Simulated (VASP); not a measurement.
TaAlO3:

```
Ta Al O
1.0
     2.68412    1.54968    2.18736
    -2.68412    1.54968    2.18736
     0.00000   -3.09936    2.18736
Ta Al O
1 1 3
Direct
  0.50000 0.50000 0.50000
  0.00000 0.00000 0.00000
  0.50000 0.98914 0.01086
  0.98914 0.01086 0.50000
  0.01086 0.50000 0.98914
```

The cell was built by a generator and needn't be a form met in nature.

```yaml
Program: VASP 6.6.1
Task: relaxation of cell and atoms
Functional: PBE
Potentials_or_basis: VASP PAW PBE potentials, release 64 (Ta_pv, Al, O)
Cutoff: 520 eV
k_mesh: 4 × 4 × 4
Occupations: gaussian, width 0.15 eV
Spin: no spin polarisation
```

At the start: pressure -21.0 GPa; volume 10.92 Å³/atom.

**Question.** Where does the relaxation end?

**Answer.** Over 3 steps the energy falls by 90.5 meV/atom and the volume is 9.69 Å³/atom (-11.3 %); space group R32 (No. 155, to 0.05 Å).

The path:
```csv
step,energy change (eV),largest force (eV/Å),pressure (GPa),volume (Å³)
1,0.0000,0.0594,-21.00,54.59
2,-0.1401,0.0238,24.96,44.05
3,-0.4524,0.0215,-0.36,48.44
```

Final structure:
```cif
data_structure
_symmetry_space_group_name_H-M 'P 1'
_symmetry_Int_Tables_number 1
_cell_length_a 3.6452
_cell_length_b 3.6452
_cell_length_c 3.6452
_cell_angle_alpha 90.015
_cell_angle_beta 90.015
_cell_angle_gamma 90.015
_cell_volume 48.44
loop_
_atom_site_label
_atom_site_type_symbol
_atom_site_fract_x
_atom_site_fract_y
_atom_site_fract_z
_atom_site_occupancy
Ta1 Ta 0.50000 0.50000 0.50000 1
Al1 Al 0.00000 0.00000 0.00000 1
O1 O 0.50000 0.98886 0.01114 1
O2 O 0.98886 0.01114 0.50000 1
O3 O 0.01114 0.50000 0.98886 1
```

Caveat: the k mesh is coarse (spacing up to 0.41 Å⁻¹), so the values aren't converged.

The PBE cell relaxation behind this (5 atoms in its input) took 12 s (wall time) on one MPI rank of AMD EPYC 9R45 (Zen 5). Command: `mpirun -np 1 vasp_std > vasp.out`. The host was shared with other jobs.

Checking the settings:

The output of the VASP run above holds a warning:

```
Your highest band is occupied at some k-points! Unless you are
performing a calculation for an insulator or semiconductor, without
unoccupied bands, you have included TOO FEW BANDS!! Please increase
the parameter NBANDS in file INCAR to ensure that the highest band
is unoccupied at all k-points. It is always recommended to include
a few unoccupied bands to accelerate the convergence of
molecular-dynamics runs (even for insulators or semiconductors),
since the presence of unoccupied bands improves wavefunction
prediction and helps to suppress 'band-crossings'.
```

With 20 bands the highest one wasn't always empty. A run without an empty band can't tell whether further states should be occupied, and if they should, its results are off.

So the calculation was run again with this line in the INCAR, and nothing else changed:

```
NBANDS = 28
```

The warning no longer appears.

|  | first run | second run |
| --- | --- | --- |
| energy per atom, σ → 0 (eV) | -7.7596 | -7.7620 |
| relaxed volume per atom (Å³) | 9.69 | 9.67 |
| relaxed length of the first cell vector (Å) | 3.645 | 3.644 |

With the change the energy per atom falls by 0.0024 eV. As far as this setting goes, the second run's values are the better ones. But the second run ends far from its input cell, whose plane waves it kept, so it should be relaxed again from there. The other settings and the input cell are as before, and weren't tested.

Both runs used VASP 6.6.1, the later one in a build with local bug fixes that don't change this comparison. The second took 14 s on one core of an Intel Xeon 6975P-C, on a shared host.
